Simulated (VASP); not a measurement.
# A VASP study of TiO2 (Rutile) (LDA): structure first, properties next, part 2 of 2

Aim: relax TiO2 (Rutile) with LDA, compute its properties on that cell and hold them against experiment. The start is a cell from a database of measured crystal structures.

VASP 6.6.1, plane waves and PAW; the level of theory is named at each step.

So far, least gap on mesh and path (eV): step 5 (bands along the symmetry lines (LDA)) 1.81. The relaxed cell has a = 4.554, c = 2.922 Å (conventional setting).

## 8. Optical spectrum (LDA)

LOPTICS sums transitions from filled to empty bands. NBANDS is raised for it.

INCAR

```
SYSTEM = TiO2
PREC = Accurate
ENCUT = 520
EDIFF = 1E-06
NELM = 100
ISMEAR = 0
SIGMA = 0.05
LREAL = .FALSE.
ALGO = Normal
GGA = CA
NBANDS = 72
LASPH = .TRUE.
LORBIT = 11
LWAVE = .FALSE.
LCHARG = .FALSE.
KPAR = 4
LOPTICS = .TRUE.
NEDOS = 1500
CSHIFT = 0.1
```

POSCAR

```
TiO2
1.0
    4.5538770754      0.0000000000      0.0000000000
    0.0000000000      4.5538770754      0.0000000000
    0.0000000000      0.0000000000      2.9223175183
Ti O
2 4
Direct
    0.0000000000      0.0000000000      0.0000000000
    0.5000000000      0.5000000000      0.5000000000
    0.3038648979      0.3038648979      0.0000000000
    0.1961351021      0.8038648979      0.5000000000
    0.6961351021      0.6961351021      0.0000000000
    0.8038648979      0.1961351021      0.5000000000
```

KPOINTS

```
Automatic mesh
0
Gamma
7 7 11
0 0 0
```

The projector-augmented-wave data sets are Ti_sv and O (LDA family, release 64).

On the command line:

```console
mpirun -np 4 vasp_std
```

Run time: 28 s. Hardware: 4 MPI ranks of Intel Xeon 6975P-C (Granite Rapids), shared host; peak memory 1.8 GiB; 1.8 min of CPU time.

These are independent-particle spectra without excitons or local fields, and fine structure depends on the mesh and on CSHIFT.

This step gave:

```
electronic steps     : 16
bands                : 72
irreducible k points : 60
Fermi energy         : 5.111 eV
pressure             : 0.03074 GPa
```

The imaginary dielectric function has structure finer than the step of the table below, so its rows give means over 0.5 eV, whole bins alone (the curve runs from 0 to 25.0 eV). Peaks (eV: height): xx 2.99: 10.3, 3.46: 10.4, 4.56: 9.44, 7.86: 6.98, 20.12: 2.33; zz 3.77: 13.5, 5.97: 5.99, 7.70: 13.2.

The imaginary dielectric function by photon energy; means over each step:

| photon energy (eV) | xx | zz |
| --- | --- | --- |
| 0.5 | 0.0375 | 0.0459 |
| 1.0 | 0.0860 | 0.105 |
| 1.5 | 0.172 | 0.209 |
| 2.0 | 0.438 | 0.506 |
| 2.5 | 2.06 | 3.10 |
| 3.0 | 8.60 | 10.1 |
| 3.5 | 10.0 | 12.2 |
| 4.0 | 8.93 | 12.0 |
| 4.5 | 8.77 | 8.49 |
| 5.0 | 6.28 | 5.55 |
| 5.5 | 4.13 | 3.88 |
| 6.0 | 3.50 | 5.03 |
| 6.5 | 4.06 | 5.06 |
| 7.0 | 4.98 | 5.67 |
| 7.5 | 5.92 | 10.5 |
| 8.0 | 6.42 | 10.3 |
| 8.5 | 4.89 | 7.71 |
| 9.0 | 2.97 | 5.32 |
| 9.5 | 1.74 | 3.69 |
| 10.0 | 1.61 | 2.30 |
| 10.5 | 1.52 | 1.54 |
| 11.0 | 1.35 | 1.02 |
| 11.5 | 1.29 | 0.810 |
| 12.0 | 1.40 | 0.646 |
| 12.5 | 1.46 | 0.796 |
| 13.0 | 2.02 | 0.784 |
| 13.5 | 1.63 | 0.696 |
| 14.0 | 1.12 | 0.821 |
| 14.5 | 1.25 | 1.10 |
| 15.0 | 1.21 | 1.25 |
| 15.5 | 1.16 | 1.44 |
| 16.0 | 1.08 | 1.41 |
| 16.5 | 1.28 | 1.46 |
| 17.0 | 1.18 | 1.66 |
| 17.5 | 1.24 | 1.94 |
| 18.0 | 1.40 | 1.61 |
| 18.5 | 1.64 | 1.60 |
| 19.0 | 1.69 | 1.77 |
| 19.5 | 1.70 | 1.83 |
| 20.0 | 2.09 | 1.64 |
| 20.5 | 1.82 | 1.08 |
| 21.0 | 1.52 | 0.929 |
| 21.5 | 1.42 | 1.05 |
| 22.0 | 1.31 | 1.16 |
| 22.5 | 1.27 | 1.20 |
| 23.0 | 1.14 | 1.07 |
| 23.5 | 1.27 | 0.815 |
| 24.0 | 1.13 | 0.608 |
| 24.5 | 0.884 | 0.549 |

The real dielectric function by photon energy:

| photon energy (eV) | xx | zz |
| --- | --- | --- |
| 0 | 7.79 | 9.10 |
| 1 | 8.17 | 9.57 |
| 2 | 9.98 | 11.8 |
| 3 | 10.9 | 13.1 |
| 4 | 3.37 | 2.98 |
| 5 | 0.236 | 0.992 |
| 6 | 1.97 | 3.24 |
| 7 | 3.37 | 5.43 |
| 8 | -0.249 | -1.45 |
| 9 | -1.91 | -3.75 |
| 10 | -0.0269 | -2.94 |
| 11 | 0.455 | -1.21 |
| 12 | 0.797 | -0.346 |
| 13 | 1.01 | 0.236 |
| 14 | 0.686 | 0.901 |
| 15 | 0.970 | 1.10 |
| 16 | 1.30 | 1.14 |
| 17 | 1.20 | 1.14 |
| 18 | 1.37 | 0.685 |
| 19 | 1.07 | 0.776 |
| 20 | 1.06 | -0.0961 |
| 21 | 0.359 | 0.211 |
| 22 | 0.397 | 0.467 |
| 23 | 0.352 | 0.148 |
| 24 | 0.157 | 0.132 |

Its static limit, 8.22, stands beside 8.01 from the response with local fields; local fields, the finite band count and the meshes make the difference. The mean of ε2 over directions passes 5 % of its top at 2.20 eV, against a least direct gap of 1.81 eV on this mesh, so the first direct transitions are weak, forbidden or few.

## 9. A semilocal run for the hybrid's start

A hybrid converges badly from random orbitals, so a cheap semilocal run writes a WAVECAR on the same mesh first.

INCAR

```
SYSTEM = TiO2
PREC = Accurate
ENCUT = 520
EDIFF = 1E-05
NELM = 100
ISMEAR = 0
SIGMA = 0.05
LREAL = .FALSE.
ALGO = Normal
GGA = CA
NBANDS = 30
LASPH = .TRUE.
LORBIT = 11
LWAVE = .TRUE.
LCHARG = .FALSE.
KPAR = 4
```

POSCAR is that of step 8.

KPOINTS

```
Automatic mesh
0
Gamma
3 3 5
0 0 0
```

On the command line:

```console
mpirun -np 4 vasp_std
```

The job ended after 3.6 s (4 MPI ranks; peak memory 0.58 GiB; 12 s of CPU time).

A gap read on the k-mesh alone can miss the band edges.

This step gave:

| Quantity | Value |
| --- | --- |
| electronic steps | 14 |
| bands | 30 |
| irreducible k points | 9 |
| free energy (TOTEN) | -58.7738 eV |
| Fermi energy | 5.251 eV |
| pressure | 0.1276 GPa |
| gap on the k-mesh | 1.809 eV |
| least direct gap on the k-mesh | 1.809 eV |

## 10. Bands along the symmetry lines (HSE06)

This step: HSE06; plane waves and PAW (Ti_sv, O) (VASP 6.6.1).

HSE06 mixes in a quarter of exact exchange at short range, at far higher cost; in semiconductors this cures much of the gap error, while metals seldom gain.

INCAR

```
SYSTEM = TiO2
PREC = Accurate
ENCUT = 520
EDIFF = 1E-06
NELM = 100
ISMEAR = 0
SIGMA = 0.05
LREAL = .FALSE.
ALGO = Normal
LHFCALC = .TRUE.
AEXX = 0.25
GGA = PE
HFSCREEN = 0.2
LASPH = .TRUE.
NBANDS = 30
PRECFOCK = Fast
LORBIT = 11
LWAVE = .FALSE.
LCHARG = .FALSE.
KPAR = 4
```

POSCAR is that of step 9.

KPOINTS is that of step 9.

KPOINTS_OPT

```
Line mode
6
Line-mode
Reciprocal
  0.00000000   0.00000000   0.00000000 GAMMA
  0.00000000   0.50000000   0.00000000 X

  0.00000000   0.50000000   0.00000000 X
  0.50000000   0.50000000   0.00000000 M

  0.50000000   0.50000000   0.00000000 M
  0.00000000   0.00000000   0.00000000 GAMMA

  0.00000000   0.00000000   0.00000000 GAMMA
  0.00000000   0.00000000   0.50000000 Z

  0.00000000   0.00000000   0.50000000 Z
  0.00000000   0.50000000   0.50000000 R

  0.00000000   0.50000000   0.50000000 R
  0.50000000   0.50000000   0.50000000 A

  0.50000000   0.50000000   0.50000000 A
  0.00000000   0.00000000   0.50000000 Z

  0.00000000   0.50000000   0.00000000 X
  0.00000000   0.50000000   0.50000000 R

  0.50000000   0.50000000   0.00000000 M
  0.50000000   0.50000000   0.50000000 A
```

The run starts from files that an earlier step left in the folder.

On the command line:

```console
mpirun -np 4 vasp_std
```

Run time: 11 min. Hardware: 4 MPI ranks; peak memory 1.2 GiB; 46 min of CPU time.

The k-mesh is coarse for exact exchange; levels may shift by about 0.1 eV on a finer one. The PAW data sets were made with LDA, a small mismatch for this functional.

This step gave:

```
free energy (TOTEN)               : -66.4290 eV
Fermi energy                      : 4.574 eV
least gap on mesh and path        : 3.447 eV
least direct gap on mesh and path : 3.447 eV
```

The electronic bands at the labelled points (eV, zero at the valence-band top; v1 is the highest filled band, c1 the lowest empty one):

| point | v4 | v3 | v2 | v1 | c1 | c2 | c3 | c4 |
| --- | --- | --- | --- | --- | --- | --- | --- | --- |
| Γ | -0.75 | -0.46 | -0.46 | 0.00 | 3.45 | 3.75 | 4.09 | 4.20 |
| 0.60 of the way | -1.93 | -1.27 | -0.96 | -0.38 | 3.88 | 4.21 | 4.56 | 4.64 |
| X | -1.79 | -1.79 | -0.85 | -0.85 | 4.21 | 4.21 | 4.83 | 4.83 |
| 0.40 of the way | -1.67 | -1.67 | -1.11 | -1.11 | 3.99 | 3.99 | 4.61 | 4.61 |
| M | -1.45 | -1.45 | -1.17 | -1.17 | 3.47 | 3.47 | 4.23 | 4.23 |
| 0.60 of the way | -1.66 | -1.13 | -0.98 | -0.28 | 3.52 | 4.21 | 4.24 | 4.67 |
| Γ | -0.75 | -0.46 | -0.46 | 0.00 | 3.45 | 3.75 | 4.09 | 4.20 |
| 0.60 of the way | -1.97 | -1.87 | -1.87 | -0.85 | 3.94 | 4.38 | 4.87 | 5.05 |
| Z | -2.64 | -2.64 | -1.63 | -1.63 | 4.71 | 4.71 | 5.10 | 5.10 |
| 0.60 of the way | -2.02 | -2.02 | -1.67 | -1.67 | 3.91 | 3.91 | 5.12 | 5.12 |
| R | -2.29 | -2.29 | -1.18 | -1.18 | 3.49 | 3.49 | 5.13 | 5.14 |
| 0.60 of the way | -1.61 | -1.61 | -0.93 | -0.93 | 3.91 | 3.91 | 5.15 | 5.15 |
| A | -1.44 | -1.44 | -0.75 | -0.75 | 4.28 | 4.28 | 4.97 | 4.97 |
| 0.40 of the way | -1.87 | -1.54 | -1.41 | -1.08 | 3.65 | 4.42 | 4.94 | 5.14 |
| Z | -2.64 | -2.64 | -1.63 | -1.63 | 4.71 | 4.71 | 5.10 | 5.10 |
| jump to X | -1.79 | -1.79 | -0.85 | -0.85 | 4.21 | 4.21 | 4.83 | 4.83 |
| 0.40 of the way | -2.32 | -2.32 | -0.84 | -0.84 | 4.38 | 4.38 | 4.91 | 4.91 |
| R | -2.29 | -2.29 | -1.18 | -1.18 | 3.49 | 3.49 | 5.13 | 5.14 |
| jump to M | -1.45 | -1.45 | -1.17 | -1.17 | 3.47 | 3.47 | 4.23 | 4.23 |
| 0.60 of the way | -1.84 | -1.84 | -1.26 | -1.26 | 4.65 | 4.65 | 4.71 | 4.71 |
| A | -1.44 | -1.44 | -0.75 | -0.75 | 4.28 | 4.28 | 4.97 | 4.97 |

Of the projections kept (Ti, O), the largest for each band there; the rest of the weight can lie on other orbitals:

| point | v4 | v3 | v2 | v1 | c1 | c2 | c3 | c4 |
| --- | --- | --- | --- | --- | --- | --- | --- | --- |
| Γ | O 0.95 | O 0.98 | O 0.98 | O 0.97 | Ti 0.99 | Ti 0.91 | Ti 0.98 | Ti 1.00 |
| X | O 0.85 | O 0.85 | O 0.97 | O 0.97 | Ti 0.89 | Ti 0.89 | Ti 0.93 | Ti 0.93 |
| M | O 0.92 | O 0.92 | O 0.93 | O 0.93 | Ti 0.97 | Ti 0.97 | Ti 1.00 | Ti 1.00 |
| Γ | O 0.95 | O 0.98 | O 0.98 | O 0.97 | Ti 0.99 | Ti 0.91 | Ti 0.98 | Ti 1.00 |
| Z | O 0.86 | O 0.86 | O 0.88 | O 0.88 | Ti 0.87 | Ti 0.87 | Ti 0.96 | Ti 0.96 |
| R | O 0.77 | O 0.77 | O 0.99 | O 0.99 | Ti 0.99 | Ti 0.99 | Ti 0.97 | Ti 0.97 |

The gap moves by +1.63 eV against LDA, which ran on another mesh.

## 11. Bands along the symmetry lines (TB-mBJ)

This step: TB-mBJ; plane waves and PAW (Ti_sv, O) (VASP 6.6.1).

The mesh alone shows little of the dispersion and can miss band extrema, so KPOINTS_OPT adds a path through the symmetry points after the self-consistent cycle. TB-mBJ is a local potential fitted to gaps: it costs far less than a hybrid but gives no energy.

INCAR

```
SYSTEM = TiO2
PREC = Accurate
ENCUT = 520
EDIFF = 1E-06
NELM = 150
ISMEAR = 0
SIGMA = 0.05
LREAL = .FALSE.
ALGO = Normal
METAGGA = MBJ
LASPH = .TRUE.
NBANDS = 40
LORBIT = 11
LWAVE = .FALSE.
LCHARG = .FALSE.
KPAR = 4
```

POSCAR is that of step 10.

KPOINTS

```
Automatic mesh
0
Gamma
5 5 8
0 0 0
```

KPOINTS_OPT: that of step 10 with these lines changed.

```diff
@@ -1,3 +1,3 @@
 Line mode
-6
+16
 Line-mode
```

On the command line:

```console
mpirun -np 4 vasp_std
```

Elapsed: 71 s, on 4 MPI ranks; peak memory 1 GiB; 4.7 min of CPU time.

This functional is a potential without an energy, so its energies, forces and stress mean nothing and are not read.

This step gave:

* electronic steps: 67
* bands: 40
* irreducible k points: 30
* Fermi energy: 6.162 eV
* least gap on mesh and path: 2.787 eV
* least direct gap on mesh and path: 2.797 eV
* conduction bottom at k: 0.5, 0.5, 0

Electronic bands along the path, in eV, zero at the valence-band top; v1 is the highest filled band, c1 the lowest empty one:

| point | v4 | v3 | v2 | v1 | c1 | c2 | c3 | c4 |
| --- | --- | --- | --- | --- | --- | --- | --- | --- |
| Γ | -0.86 | -0.56 | -0.56 | 0.00 | 2.80 | 3.13 | 3.39 | 3.39 |
| 0.53 of the way | -1.50 | -1.19 | -0.89 | -0.26 | 3.12 | 3.56 | 3.65 | 3.71 |
| X | -1.67 | -1.67 | -0.73 | -0.73 | 3.52 | 3.52 | 3.93 | 3.93 |
| 0.53 of the way | -1.53 | -1.53 | -1.08 | -1.08 | 3.15 | 3.15 | 3.63 | 3.63 |
| M | -1.41 | -1.41 | -1.15 | -1.15 | 2.79 | 2.79 | 3.41 | 3.41 |
| 0.47 of the way | -1.69 | -1.27 | -1.15 | -0.48 | 2.84 | 3.40 | 3.56 | 3.93 |
| Γ | -0.86 | -0.56 | -0.56 | 0.00 | 2.80 | 3.13 | 3.39 | 3.39 |
| 0.53 of the way | -1.71 | -1.59 | -1.59 | -0.52 | 3.27 | 3.41 | 3.83 | 3.97 |
| Z | -2.10 | -2.10 | -1.38 | -1.38 | 3.88 | 3.88 | 4.17 | 4.17 |
| 0.53 of the way | -1.66 | -1.66 | -1.49 | -1.49 | 3.35 | 3.35 | 4.18 | 4.18 |
| R | -1.89 | -1.89 | -1.06 | -1.06 | 2.96 | 2.96 | 4.19 | 4.19 |
| 0.53 of the way | -1.41 | -1.41 | -0.89 | -0.89 | 3.23 | 3.23 | 4.22 | 4.22 |
| A | -1.23 | -1.23 | -0.71 | -0.71 | 3.58 | 3.58 | 4.12 | 4.12 |
| 0.53 of the way | -1.72 | -1.55 | -1.34 | -1.21 | 3.14 | 3.74 | 4.10 | 4.17 |
| Z | -2.10 | -2.10 | -1.38 | -1.38 | 3.88 | 3.88 | 4.17 | 4.17 |
| jump to X | -1.67 | -1.67 | -0.73 | -0.73 | 3.52 | 3.52 | 3.93 | 3.93 |
| 0.47 of the way | -2.00 | -2.00 | -0.78 | -0.78 | 3.55 | 3.55 | 4.12 | 4.12 |
| R | -1.89 | -1.89 | -1.06 | -1.06 | 2.96 | 2.96 | 4.19 | 4.19 |
| jump to M | -1.41 | -1.41 | -1.15 | -1.15 | 2.79 | 2.79 | 3.41 | 3.41 |
| 0.53 of the way | -1.60 | -1.60 | -1.30 | -1.30 | 3.64 | 3.64 | 3.80 | 3.80 |
| A | -1.23 | -1.23 | -0.71 | -0.71 | 3.58 | 3.58 | 4.12 | 4.12 |

Of the projections kept (Ti, O), the largest for each band there; the rest of the weight can lie on other orbitals:

| point | v4 | v3 | v2 | v1 | c1 | c2 | c3 | c4 |
| --- | --- | --- | --- | --- | --- | --- | --- | --- |
| Γ | O 0.96 | O 0.99 | O 0.99 | O 0.97 | Ti 1.00 | Ti 0.93 | Ti 1.00 | Ti 1.00 |
| X | O 0.87 | O 0.87 | O 0.97 | O 0.97 | Ti 0.90 | Ti 0.90 | Ti 0.94 | Ti 0.94 |
| M | O 0.93 | O 0.93 | O 0.94 | O 0.94 | Ti 0.98 | Ti 0.98 | Ti 1.00 | Ti 1.00 |
| Γ | O 0.96 | O 0.99 | O 0.99 | O 0.97 | Ti 1.00 | Ti 0.93 | Ti 1.00 | Ti 1.00 |
| Z | O 0.88 | O 0.88 | O 0.89 | O 0.89 | Ti 0.89 | Ti 0.89 | Ti 0.98 | Ti 0.98 |
| R | O 0.79 | O 0.79 | O 0.99 | O 0.99 | Ti 0.99 | Ti 0.99 | Ti 0.98 | Ti 0.98 |

The gap moves by +0.97 eV against LDA.

## 12. Summary of results

```
relaxed volume                                               : 10.10 Å³/atom
relaxed conventional cell a, b, c                            : 4.554, 4.554, 2.922 Å
space group after relaxing, within 0.02 Å                    : P4_2/mnm (No. 136)
band gap                                                     : 1.81 eV, direct
gap among the points of the DOS mesh alone, an upper bound   : 1.81 eV
static dielectric constant from modes and Born charges, mean : 181
electronic dielectric constant, mean                         : 8.01
highest zone-centre mode                                     : 817 cm⁻¹
strongest peak of ε2, mean over directions                   : 3.77 eV
ε1 at zero frequency, no local fields, mean                  : 8.22
band gap (HSE06)                                             : 3.45 eV, direct
band gap (TB-mBJ)                                            : 2.79 eV, indirect (least direct gap of that run 2.80 eV)
```

With LDA, TiO2 (Rutile) relaxes to 10.10 Å³/atom in space group P4_2/mnm (held by the symmetry of the run) and has a direct gap of 1.81 eV (3.45 eV with HSE06). Against the listed cell the volume lies -2.8 % (a -0.8 %, c -1.2 %). Zone-centre phonons (LDA): The infrared spectrum is led by the line at 149 cm⁻¹, followed by 144 and 490. Zone-centre phonons (LDA): The highest mode in this list at Γ, 816.9 cm⁻¹, is mostly motion of O (100 % of the kinetic energy). Bands along the symmetry lines (HSE06): On this path the gap is direct, 3.45 eV, with the valence top at Γ and the conduction bottom at Γ. Bands along the symmetry lines (TB-mBJ): On this path the gap is indirect, 2.79 eV, with the valence top at Γ and the conduction bottom at M. The least direct gap is 2.80 eV. The other levels ran on the cell relaxed with LDA, and without spin-orbit coupling unless named. The gaps belong to a cell whose volume lies -2.8 % from the listed one, and gaps move with volume, which bears on their distance from experiment. Semilocal functionals usually underestimate gaps. Modes at Γ alone can't show that the crystal is stable at other wave vectors, and the LO-TO splitting is not included. No search among competing phases was made, and a listed structure need not be the one stable at ambient conditions. All values are for a static lattice at zero temperature.

Computed beside measured:

```
                 quantity  measured              LDA            HSE06           TB-mBJ
   lattice constant a (Å)     4.594   4.554 (-0.9 %)                -                -
   lattice constant c (Å)     2.959   2.922 (-1.2 %)                -                -
band gap (least gap) (eV)      3.05  1.81 (-1.24 eV)  3.45 (+0.40 eV)  2.79 (-0.26 eV)
    Raman mode, Eg (cm⁻¹)       447     464 (+3.9 %)                -                -
   Raman mode, A1g (cm⁻¹)       608     612 (+0.7 %)                -                -
```

Cost of the run behind each band gap, in core time: LDA 1.9 min, HSE06 46 min, TB-mBJ 4.7 min.

Measured values from arxiv:2005.06543 (2020), arxiv:2112.05953 (2021) and pmc:6079046 (2018).

How well it matches: The lattice constant a is off by -0.9 %: fair agreement. The lattice constant c is off by -1.2 %: fair agreement. For the band gap, of the levels listed nearest comes TB-mBJ (-0.26 eV, fair agreement) and farthest LDA (-1.24 eV, a clear miss). Zero-point and thermal motion shift the measured gap. The Raman mode is off by +3.9 %: fair agreement. The Raman mode is off by +0.7 %: good agreement. The grades are ours: good and fair within 0.7 and 1.5 % for the lattice constant a, 0.8 and 2 % for the lattice constant c and 3 and 7 % for the Raman mode. 1 further measured lines are left out: they lack a usable label, or no computed mode of their label or degeneracy could be paired (by label, or within 15 % without labels). Zero-point motion and thermal expansion are not in the computed lattice constants and Raman mode.

[Lines on the potential files, build, host, timing and source positions are cut from VASP's logs without a mark.]

[Logs are printed without paths, hosts, clocks, repeated set-up lines and the standing remarks that a program may print on its own settings, such as how far it seeks lower states.]

[Hosts, paths, dates, database ids (printed as entryN), source tags and the programs' standing remarks are cut or masked in the printed files.]

[A measured line is paired with the nearest computed mode of its activity, which favours agreement.]
